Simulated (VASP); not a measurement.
Wanted: the native input for a VASP 6.6.1 run.

```
Task                            : G0W0 quasiparticle levels
Functional                      : PBEsol
Potentials or basis             : VASP PAW PBE potentials, release 64 (Si_GW)
Cutoff                          : 450 eV
k mesh                          : 5 × 5 × 5
Occupations                     : gaussian, width 0.01 eV
Spin                            : no spin polarisation
Cutoff of the response function : 230
Empty bands                     : 220
GW scheme                       : G0W0
GW iterations                   : 1
Frequency points                : 50
Further INCAR settings          : ALGO = EVGW0; EDIFF = 1e-08; NBANDS = 224
```

The system is Si.

```
CELL_PARAMETERS angstrom
0.00000 2.71356 2.71356
2.71356 0.00000 2.71356
2.71356 2.71356 0.00000
ATOMIC_POSITIONS crystal
Si 0.75000 0.75000 0.75000
Si 0.50000 0.50000 0.50000
```

The input as run:

POSCAR

```
Si
1.0
    0.0000000000      2.7135600000      2.7135600000
    2.7135600000      0.0000000000      2.7135600000
    2.7135600000      2.7135600000      0.0000000000
Si
2
Direct
    0.7500000000      0.7500000000      0.7500000000
    0.5000000000      0.5000000000      0.5000000000
```

INCAR.step1

```
SYSTEM = Si
ALGO = Normal ; EDIFF = 1E-8
ENCUT = 450 ; GGA = PS
ISMEAR = 0 ; KPAR = 8
LASPH = .TRUE. ; LCHARG = .FALSE.
LREAL = .FALSE. ; LWAVE = .TRUE.
NELM = 60 ; PREC = Accurate
SIGMA = 0.01
```

INCAR.step2

```
SYSTEM = Si
ALGO = Exact ; EDIFF = 1E-8
ENCUT = 450 ; GGA = PS
ISMEAR = 0 ; ISTART = 1
KPAR = 8 ; LASPH = .TRUE.
LCHARG = .FALSE. ; LOPTICS = .TRUE.
LREAL = .FALSE. ; LWAVE = .TRUE.
NBANDS = 224 ; NELM = 1
PREC = Accurate ; SIGMA = 0.01
```

INCAR.step3

```
SYSTEM = Si
ALGO = EVGW0 ; EDIFF = 1E-8
ENCUT = 450 ; ENCUTGW = 230
GGA = PS ; ISMEAR = 0
ISTART = 1 ; KPAR = 8
LASPH = .TRUE. ; LCHARG = .FALSE.
LREAL = .FALSE. ; LWAVE = .FALSE.
NBANDS = 224 ; NBANDSGW = 12
NELMGW = 1 ; NOMEGA = 50
PREC = Accurate ; PRECFOCK = Fast
SIGMA = 0.01
```

KPOINTS

```
k-points
0
G
  5 5 5
  0 0 0
```

Potentials or basis: VASP PAW PBE potentials, release 64 (Si_GW).

Command:

```sh
$ cat potpaw_PBE.64/Si_GW/POTCAR > POTCAR
$ cp INCAR.step1 INCAR
$ mpirun -np 8 vasp_std > vasp.out
$ cp INCAR.step2 INCAR
$ mpirun -np 8 vasp_std > vasp.out
$ cp INCAR.step3 INCAR
$ mpirun -np 8 vasp_std > vasp.out
```

Results of the run:

```yaml
Band_gap_on_the_k_mesh_mean-field_level: 0.46 eV, indirect (least direct gap 2.51 eV)
Quasiparticle_gap: 1.08 eV
Least_direct_quasiparticle_gap: 3.21 eV
```

Caveat: screening cutoff and mesh are small and nothing is extrapolated, so the quasiparticle values aren't converged; an odd mesh through Γ misses points on the zone boundary, where band edges often lie.

Wall time 2 min on 8 MPI ranks on Intel(R) Xeon(R) Platinum 8488C (Sapphire Rapids) (shared host), peak memory 0.7 GiB a rank.

Follow-up:

There is a warning in the output of the VASP run above:

```
Automatic setting of frequency mesh for GW failed. Frequency mesh
properly not suitable for determining QP energies. Consider
increasing number of kpoints.
```

The frequency grid, with NOMEGA = 50 and OMEGAMAX left to VASP, is too coarse for a Kohn–Sham gap of 0.46 eV. The warning speaks of k-points, but it appears when OMEGAMAX/NOMEGA is more than about half the Kohn–Sham gap, and a denser frequency grid ends it on the same k mesh.

So the calculation was run again with these lines in the INCAR, all else as before:

```
NOMEGA = 144
OMEGAMAX = 30
```

The warning no longer appears. A third run, with NOMEGA = 240, tests whether that is enough.

|  | first run | second run | third run |
| --- | --- | --- | --- |
| quasiparticle gap (eV) | 1.08 | 1.07 | 1.06 |
| least direct quasiparticle gap (eV) | 3.21 | 3.19 | 3.19 |

Here the coarse grid did little harm: the three values of the gap lie within 0.02 eV, and those of the direct gap within 0.02 eV. That could only be known by checking. The k mesh, the bands and the response cutoff are unchanged, so this says nothing about their convergence.

All runs used VASP 6.6.1, the later ones in a build with local bug fixes that don't change this comparison. The second took 7.8 min on one core of an Intel Xeon 6975P-C, on a shared host.
